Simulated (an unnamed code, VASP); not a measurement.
# SiC (Moissanite 3C) in two plane-wave programs, part 2 of 2

One calculation is typed for both programs; each brings its own data sets. How far apart do they land? The cell is taken from a series of runs on this material, whose earlier steps may have relaxed, scaled, displaced or heated it; both programs get it as it stands.

VASP 6.6.1 and the unnamed code.

So far: Starting point; VASP: G0W0 gap, PBE0 form with 40 % exact exchange with an exact-exchange share of 0.4.

## 3. The unnamed code: G0W0 gap, PBE0 form with 40 % exact exchange with an exact-exchange share of 0.4

Level of this step: the unnamed code beside VASP: G0W0 on Kohn-Sham DFT, plane waves, PBE0 form with 40 % exact exchange (unnamed code).

The unnamed code runs on its PAW soft_1 files.

The same cell, functional and mesh now go to the unnamed code, which takes its cutoff from its data sets.

input.yaml

```yaml
crystal:
  lattice:
    - [0.0, 2.179, 2.179]
    - [2.179, 0.0, 2.179]
    - [2.179, 2.179, 0.0]
  atoms:
    - { symbol: Si, position: [0.0, 0.0, 0.0] }
    - { symbol: C, position: [0.25, 0.25, 0.25] }
kpoints:
  mp_grid: { grid: [8, 8, 8] }
hamiltonian:
  xc: { exchange: pbe, correlation: pbe, exx: { coeff: 0.4 } }
  pseudopotentials: { kind: paw, paw: { folder: soft_1 } }
scf:
  occupations: { method: fixed }
gw:
  n_empty_bands: 86
  ecut_chi: 150.0
  qp_bands: [v2, c2]
  qp_kpoints: band_edges
  screening: { model: contour_deformation }
```

Launch:

```sh
$ dft run input.yaml --threads 3 --pin off --max-ram 92160MiB --backend cuda --events-out ev --progress --plain --runs-dir out --devices 1 --max-vram 13GiB
```

Numbers of over 12 decimals in the logs are rounded to 6 here.

Output:

```text
GPUs: using 1 of 1 available (devices: 1).
Engine: dft, x86_64-unknown-linux-gnu
Pseudopotentials: kind: paw
Pseudopotential: Si, paw, valence charge 4, recommended cutoff 420 eV (normal), soft_1/Si.paw
Pseudopotential: C, paw, valence charge 4, recommended cutoff 420 eV (normal), soft_1/C.paw
Functional definition: unnamed
  parameter a_1 = 0.4
  exchange = (1 - a_1)*pbe_x + a_1*exact_x
  correlation = pbe_c
davidson cushion auto → on  (no smearing: the cushion is to keep the highest requested band from converging to the state above it; pin scf.eigensolver.cushion to override)
device memory: the entry about to start is reckoned to put 0.4 GiB on a device that reports 49.4 GiB free (of which the cap on the GPU budget leaves the run 13.0 GiB)
GPU FFT provider: cuFFT
GPU libraries: cuBLAS 13.8.2, cuFFT 12.4.0, cuSOLVER 12.3.4
Crystal: 2 atoms, lattice volume = 20.692 Å³
Basis set: ecut = 420 eV, 411 PW (Γ)
Bands: 8, of which v1, the nominal top of the filled ones, is band 4 counted from 1 (3 counted from 0)
Symmetry: 24 space group operations
Space group: F-43m (ITA 216), of the structure as read, at distance tolerance 2.7e-5 Å
k-points: 29 of 512 (time reversal used)
Non-local potential: Si, projectors of the file, l = 0: 2, l = 1: 2, l = 2: 1
Non-local potential: C, projectors of the file, l = 0: 2, l = 1: 2, l = 2: 1
PAW form: soft (Blöchl's): semilocal exchange-correlation on the pseudo side does not see the compensation charge
PAW frozen core: Si, regenerated for the run's functional, and the local potential with it (the file was generated under x = pbe(κ = 0.804, μ = 0.219515), c = pbe(β = 0.066725))
PAW frozen core: C, regenerated for the run's functional, and the local potential with it (the file was generated under x = pbe(κ = 0.804, μ = 0.219515), c = pbe(β = 0.066725))
PAW one-centre angular grid: Si, 110 points (default); XC on 64 Gauss nodes
PAW one-centre angular grid: C, 110 points (default); XC on 64 Gauss nodes
Initial density: superposition of atomic densities (chi_scale 0.1, normalization cell, long waves kept (reshape's long-wave potential 0.00 eV rms))
Initial wavefunctions: pseudopotential atomic-orbital guess
GPU buffer pool allocated for 13824 grid points (all kernels)
GPU transforms: local potential and band sums: pruned to the plane-wave sphere, on 24×24×24
Functional: x = pbe(κ = 0.804, μ = 0.219515), c = pbe(β = 0.066725), warm-up for x = 0.6 pbe(κ = 0.804, μ = 0.219515) + 0.4 exact, c = pbe(β = 0.066725)
SCF iter   1: F=—  HF=-888.656028 eV  |F-HF|=—  |Δ(HF+E_count)|=         —  Δρ=1.39e-1  dr2=4.87e0  ethr=1.00e-1  ⟨swp⟩=4.2  Hψ=915  notcnv=0
preconditioner: auto → none  [insulator: Δε(μ)=3.271 eV  Ē_g=14.749 eV  n_scr=0 (ndim 8)  ℏωp=23.1 eV  f_vac=0.000]
iter 2 solved again at ethr=3.79e-3 eV; its pass at ethr=6.09e-2 eV (dr2=3.03e-1 eV) is discarded
SCF iter   2: F=—  HF=-887.229751 eV  |F-HF|=—  |Δ(HF+E_count)|=    1.43e0  Δρ=4.91e-2  dr2=3.06e-1  ethr=3.79e-3  ⟨swp⟩=2.3  Hψ=1214  notcnv=0
SCF iter   3: F=—  HF=-887.153861 eV  |F-HF|=—  |Δ(HF+E_count)|=   7.59e-2  Δρ=2.00e-2  dr2=4.14e-2  ethr=3.79e-3  ⟨swp⟩=2.0  Hψ=580  notcnv=0
SCF iter   4: F=—  HF=-887.153077 eV  |F-HF|=—  |Δ(HF+E_count)|=   7.85e-4  Δρ=1.61e-3  dr2=6.58e-4  ethr=5.17e-4  ⟨swp⟩=2.5  Hψ=596  notcnv=0
SCF iter   5: F=-887.153043 eV  HF=-887.153042 eV  |F-HF|=1.85e-6  |Δ(HF+E_count)|=   3.53e-5  Δρ=1.36e-4  dr2=1.76e-6  ethr=8.23e-6  ⟨swp⟩=3.7  Hψ=789  notcnv=0
SCF 1 stopped early in 5 iterations: F = -887.153043 eV  dr2 = 1.76e-6
  greatest PAW one-centre occupation: 0.647 electrons in one spin orbital (limit 2), on the C atom at site 1 (counted from 0), in its partial waves of l = 0
device memory: the entry about to start is reckoned to put 1.1 GiB on a device that reports 50.6 GiB free (of which the cap on the GPU budget leaves the run 13.0 GiB)
GPU FFT provider: cuFFT
GPU libraries: cuBLAS 13.8.2, cuFFT 12.4.0, cuSOLVER 12.3.4
Initial density: handed on by an earlier stage of this run
Initial wavefunctions: those handed on with the density
GPU buffer pool allocated for 13824 grid points (all kernels)
GPU transforms: local potential and band sums: pruned to the plane-wave sphere, on 24×24×24
Functional: x = 0.6 pbe(κ = 0.804, μ = 0.219515) + 0.4 exact, c = pbe(β = 0.066725)
Exchange kernel: α = 0.4000, full range, Wigner–Seitz truncation, v(0) = 16722.1931 eV·Å³, q-mesh 8×8×8, nearest image of the exchange supercell L = 24.65 Å, pair-density grid 15×15×15, without the augmentation charges, whose exchange is taken in its separable form by FFT convolution over the k-point mesh (sized by the pseudopotential files, 18×18×18 at the most), smooth part of the exact exchange by density-matrix convolution in up to 1.84 GiB of GPU memory as planned if the GPU has room (build and FFT work areas not counted)
Frozen-core exchange: fock
[...]
Frozen-core exchange: fock
SCF iter   1: F=—  HF=-888.574715 eV  |F-HF|=—  |Δ(HF+E_count)|=         —  Δρ=6.16e-5  dr2=4.26e-7  ethr=1.66e-6  ⟨swp⟩=2.5  Hψ=600  notcnv=0
preconditioner: auto → none  [insulator: Δε(μ)=3.941 eV  Ē_g=18.446 eV  n_scr=0 (ndim 8)  ℏωp=23.1 eV  f_vac=0.000]
SCF iter   2: F=-888.574716 eV  HF=-888.574716 eV  |F-HF|=1.12e-8  |Δ(HF+E_count)|=   6.75e-7  Δρ=2.15e-5  dr2=4.59e-8  ethr=4.00e-9  ⟨swp⟩=4.0  Hψ=925  notcnv=0
[...]
Exchange-term sweep: 24 of 29 (spin, k) points
Exchange-term sweep: 25 of 29 (spin, k) points
Exchange-term sweep: 27 of 29 (spin, k) points
Exchange-term sweep: 28 of 29 (spin, k) points
Exchange-term sweep: 29 of 29 (spin, k) points
G₀W₀ screening: q 1/29
[... further progress lines ...]
hybrid SCF converged: 2 outer / 9 inner (+5 warm-up), last move |dexx| = 6.95e-7 eV, tail = 1.17e-7 eV
Stability not checked: this state was not tested for a lower state beside it, because the functional holds exact exchange (a hybrid, or Hartree-Fock), whose exchange loop this test does not read (fock_operator; see scf.lower_state_search)
Free energy (F): -888.574716 eV
Frozen-core exchange: fock
Harris-Foulkes:  -888.574716 eV  (|F-HF|=1.12e-8)
Internal energy: -888.574716 eV  (E = F + TS)
E sigma→0 (E₀):  -888.574716 eV
Fermi energy:    7.887708 eV
--- Per-component energies (eV) ---
  E_band       = 8.036493
  E_kinetic    = 133.561689
  E_local      = -94.221286  (includes V_loc(G=0)·N_el)
  E_nonlocal   = 43.481227
  E_hartree    = 31.985507
  E_xc         = -67.818394
  E_vxc        = -70.099296  (∫ρ·V_xc dr)
  E_exx        = -29.643382  (= α·E_x^exact, valence–valence)
  E_paw        = -621.018433  (= ΣΔE_a)
  E_vpaw       = -9.368565  (= ΣTr[D̂ρ^β])
  E_aug_tail   = 0.000051  (compensation charges beyond the density's cutoff)
  E_ewald      = -284.783780
  E_core_change = -0.117915  (= ΣΔE_core)
  E_smearing   = -0.000000  (= −TS)
  E_closure    = -0.000000  (closes the sum)
  Σ components = -888.574716   (vs F -888.574716, Δ=0.00e0)
--- Band table (eV; the first three rows and the last of 29) ---
  k-point 0: bands = ["-10.1074", "7.8877", "7.8877", "7.8877", "17.3934", "18.4746"]
  k-point 1: bands = ["-9.7607", "6.1848", "7.6580", "7.6580", "17.5970", "18.8848"]
  k-point 2: bands = ["-8.7477", "2.8929", "7.1878", "7.1878", "17.0457", "19.1543"]
  k-point 28: bands = ["-4.2108", "-0.2395", "2.1145", "2.5632", "16.1228", "20.9228"]
  guard bands above this table: 2 of the run's 8 bands. The solve was not asked for them (output.publish_guard_bands: true or output.eigenvalues: true publishes all)
--- G₀W₀: contour deformation, 6 samples at zero and on the imaginary axis and 3 off it, 512 q-points, 86 empty bands' worth ---
  eigenvalues of the whole cell's RPA ε∞ on this k-mesh (on a slab, of 1 + 4πα/V) = 4.5819, 4.5819, 4.5819; static W/v taken at q = 0 is 0.218248
  bands read: the sum over 90 bands ends inside a degenerate multiplet in 5 slots, whose members it reads at an even weight; the widest, k=1: bands 90 to 91 (counted from 1) at 1/2 each
  gw.qp_kpoints: band_edges: 12 of 29 stored k-points solved, in 1 pass; an edge of the gap read off the rows below is read off those points alone
    valence top: of the k-points left out ik 6 came nearest to being solved in a further pass, in band 4 (counted from 1, as in the quasiparticle table): it holds the edge there only if its correction is more favourable than any solved in that band by at least 1.047 eV; those differ by 0.081 eV
    conduction bottom: of the k-points left out ik 18 came nearest to being solved in a further pass, in band 5 (counted from 1, as in the quasiparticle table): it holds the edge there only if its correction is more favourable than any solved in that band by at least 0.840 eV; those differ by 0.158 eV
    ik  band        ε_KS         Σx   Σc(E_QP)       V_xc       Z   E_QP_lin       E_QP  E_QP is
     0     3      7.8877   -18.4062     1.6573   -17.2723  0.8366     8.4100     8.4111  root
     0     4      7.8877   -18.4062     1.6573   -17.2723  0.8366     8.4100     8.4111  root
     0     5     17.3934    -9.1847    -4.7091   -13.3501  0.8321    16.8514    16.8498  root
     0     6     18.4746    -7.9565    -4.5574   -12.0716  0.8439    18.0333    18.0323  root
     1     3      7.6580   -18.4234     1.6947   -17.2567  0.8361     8.1849     8.1861  root
     1     4      7.6580   -18.4234     1.6947   -17.2567  0.8361     8.1849     8.1861  root
     1     5     17.5970    -8.5747    -4.6043   -12.6726  0.8381    17.0919    17.0906  root
     1     6     18.8848    -7.8695    -4.6561   -12.0619  0.8408    18.4222    18.4210  root
     2     3      7.1878   -18.5065     1.7853   -17.2598  0.8348     7.7251     7.7263  root
     2     4      7.1878   -18.5065     1.7853   -17.2598  0.8348     7.7251     7.7263  root
     2     5     17.0457    -8.5755    -4.4572   -12.5587  0.8438    16.5728    16.5717  root
     2     6     19.1543    -7.3033    -4.7269   -11.5395  0.8392    18.6650    18.6636  root
     3     3      6.8040   -18.6137     1.8682   -17.2922  0.8336     7.3494     7.3507  root
     3     4      6.8040   -18.6137     1.8682   -17.2922  0.8336     7.3494     7.3507  root
     3     5     16.5978    -8.7811    -4.3802   -12.6982  0.8456    16.1357    16.1347  root
     3     6     18.6332    -6.7636    -4.6173   -10.8978  0.8438    18.1514    18.1501  root
     4     3      6.6635   -18.6611     1.9000   -17.3110  0.8332     7.2121     7.2134  root
     4     4      6.6635   -18.6611     1.9000   -17.3110  0.8332     7.2121     7.2134  root
     4     5     16.4459    -8.8747    -4.3551   -12.7703  0.8462    15.9873    15.9863  root
     4     6     18.3384    -6.6375    -4.5619   -10.7231  0.8458    17.8633    17.8621  root
     5     3      7.0886   -18.3339     1.7857   -17.0879  0.8349     7.6270     7.6282  root
     5     4      7.0886   -18.3339     1.7857   -17.0879  0.8349     7.6270     7.6282  root
     5     5     17.1916    -7.7504    -4.4261   -11.7118  0.8462    16.7279    16.7268  root
     5     6     18.5285    -8.9439    -4.8165   -13.2370  0.8298    18.0068    18.0052  root
[...]
17     3      4.5754   -18.5408     2.2862   -16.8508  0.8255     5.1697     5.1717  root
    17     4      4.5754   -18.5408     2.2862   -16.8508  0.8255     5.1697     5.1717  root
    17     5     12.6475    -6.8426    -3.8339   -10.2721  0.8577    12.2437    12.2431  root
    17     6     15.6302    -7.1110    -4.1070   -10.8027  0.8585    15.2156    15.2149  root
    20     3      4.1940   -18.5968     2.3635   -16.8378  0.8237     4.7964     4.7985  root
    20     4      4.1940   -18.5968     2.3635   -16.8378  0.8237     4.7964     4.7985  root
    20     5     11.8291    -6.8597    -3.6989   -10.1727  0.8590    11.4438    11.4432  root
    20     6     15.0884    -7.2604    -4.0342   -10.8865  0.8598    14.6810    14.6804  root
```

It took 61 s on 1 × NVIDIA H100 80GB HBM3 (shared by up to 6 runs) with 3 threads of AMD EPYC 7R13 (Zen 3), shared host; peak memory 1.4 GiB.

## 4. Comparison

Known differences besides the potentials themselves: exact exchange at q = 0 is treated differently, which shows on coarse meshes; VASP keeps PBE cores, the unnamed code makes them for the functional; fixed occupations in the unnamed code, narrow Gaussian smearing in VASP; the cutoff is 420 eV in the unnamed code and 440 eV in VASP; the unnamed code integrates over frequency by contour deformation, VASP on a grid of NOMEGA points; the unnamed code's G0W0 levels solve the quasiparticle equation, VASP's are linearised. Total energies have different zeros and are not compared.

Both answers:

```tsv
quantity	unnamed code	VASP	difference
G0W0 gap on the mesh (eV)	3.03	3.04	-0.01
Kohn-Sham gap under it (eV)	3.94	3.96	-0.01
```

## 5. Outcome

```json
{"difference in G0W0 gap on the mesh (G0W0 gap, PBE0 form with 40 % exact exchange with an exact-exchange share of 0.4)": "-0.011 eV"}
```

In words: The difference in G0W0 gap on the mesh is -0.011 eV (G0W0 gap, PBE0 form with 40 % exact exchange with an exact-exchange share of 0.4). Such differences can come from data sets, numerical settings and the points named under the comparisons, not from the functional's error against experiment.

[Lines on the potential files, build, host, timing and source positions are cut from VASP's logs without a mark.]

[Logs are printed without paths, hosts, clocks, repeated set-up lines and the standing remarks that a program may print on its own settings, such as how far it seeks lower states.]

[Hosts, paths, dates, database ids (printed as entryN), source tags and the programs' standing remarks are cut or masked in the printed files.]
